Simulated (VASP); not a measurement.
# CdTe: G0W0 quasiparticle levels with LDA

CdTe:

```
CELL_PARAMETERS angstrom
0.00000 3.27996 3.27996
3.27996 0.00000 3.27996
3.27996 3.27996 0.00000
ATOMIC_POSITIONS crystal
Cd 0.00000 0.00000 0.00000
Te 0.25000 0.25000 0.25000
```

```yaml
Program: VASP 6.6.1
Task: G0W0 quasiparticle levels
Functional: LDA
Potentials_or_basis: VASP PAW LDA potentials, release 64 (Cd_GW, Te_GW)
Cutoff: 500 eV
k_mesh: 2 × 2 × 2
Occupations: gaussian, width 0.01 eV
Spin: no spin polarisation
Dipole_correction: no
GW_scheme: G0W0
GW_iterations: 1
Cutoff_of_the_response_function: 80
Frequency_points: 48
Empty_bands: 60
Further_INCAR_settings: ALGO = EVGW0; EDIFF = 1e-08; NBANDS = 69
```

```yaml
Band_gap_on_the_k_mesh_mean-field_level: 0.25 eV, direct
Quasiparticle_gap: 1.10 eV
Least_direct_quasiparticle_gap: 1.10 eV
```

Mean-field levels at points of the mesh, in eV from the valence-band top:
| k point | band 6 | band 7 | band 8 | band 9 | band 10 | band 11 | band 12 | band 13 |
| --- | --- | --- | --- | --- | --- | --- | --- | --- |
| (0.00, 0.00, 0.00) | -8.32 | 0.00 | 0.00 | 0.00 | 0.25 | 4.30 | 4.30 | 4.30 |
| (0.50, 0.00, 0.00) | -7.95 | -4.45 | -0.76 | -0.76 | 1.42 | 4.90 | 4.90 | 6.62 |
| (0.50, 0.50, 0.00) | -7.80 | -4.38 | -1.83 | -1.83 | 2.28 | 2.37 | 8.36 | 8.64 |

Wall time 65 s on 1 thread of Intel Xeon 8259CL, with other jobs on the host, peak memory 0.61 GiB.

Caveat: the k points lie up to 0.83 Å⁻¹ apart; screening cutoff and mesh are small and nothing is extrapolated, so the quasiparticle values aren't converged; spin-orbit coupling is left out, which moves the levels of the heavy elements.

Refining the calculation:

There is a warning in the output of the VASP run above:

```
Automatic setting of frequency mesh for GW failed. Frequency mesh
properly not suitable for determining QP energies. Consider
increasing number of kpoints.
```

The frequency grid, with NOMEGA = 48 and OMEGAMAX left to VASP, is too coarse for a Kohn–Sham gap of 0.25 eV. The warning speaks of k-points, but it appears when OMEGAMAX/NOMEGA is more than about half the Kohn–Sham gap, and a denser frequency grid ends it on the same k mesh.

The run was repeated with these lines in the INCAR, all else as before:

```
NOMEGA = 272
OMEGAMAX = 30
```

The warning no longer appears. A third run, with NOMEGA = 416, tests whether that is enough.

|  | first run | second run | third run |
| --- | --- | --- | --- |
| quasiparticle gap (eV) | 1.10 | 1.11 | 1.02 |

The gap is not yet settled: the two finer grids differ by 0.09 eV. VASP's default broadening (CSHIFT) shrinks with the grid's spacing, so finer grids also sharpen the poles, and the three values, 1.02 to 1.11 eV, show the uncertainty from this source. The k mesh, the bands and the response cutoff are unchanged, so this says nothing about their convergence.

All runs used VASP 6.6.1, the later ones in a build with local bug fixes that don't change this comparison. The second took 38 s on one core of an Intel Xeon 6975P-C, on a shared host.

Launch command:

```sh
cat potpaw_LDA.64/Cd_GW/POTCAR potpaw_LDA.64/Te_GW/POTCAR > POTCAR
cp INCAR.step1 INCAR
mpirun -np 1 vasp_std > vasp.out
cp INCAR.step2 INCAR
mpirun -np 1 vasp_std > vasp.out
cp INCAR.step3 INCAR
mpirun -np 1 vasp_std > vasp.out
```
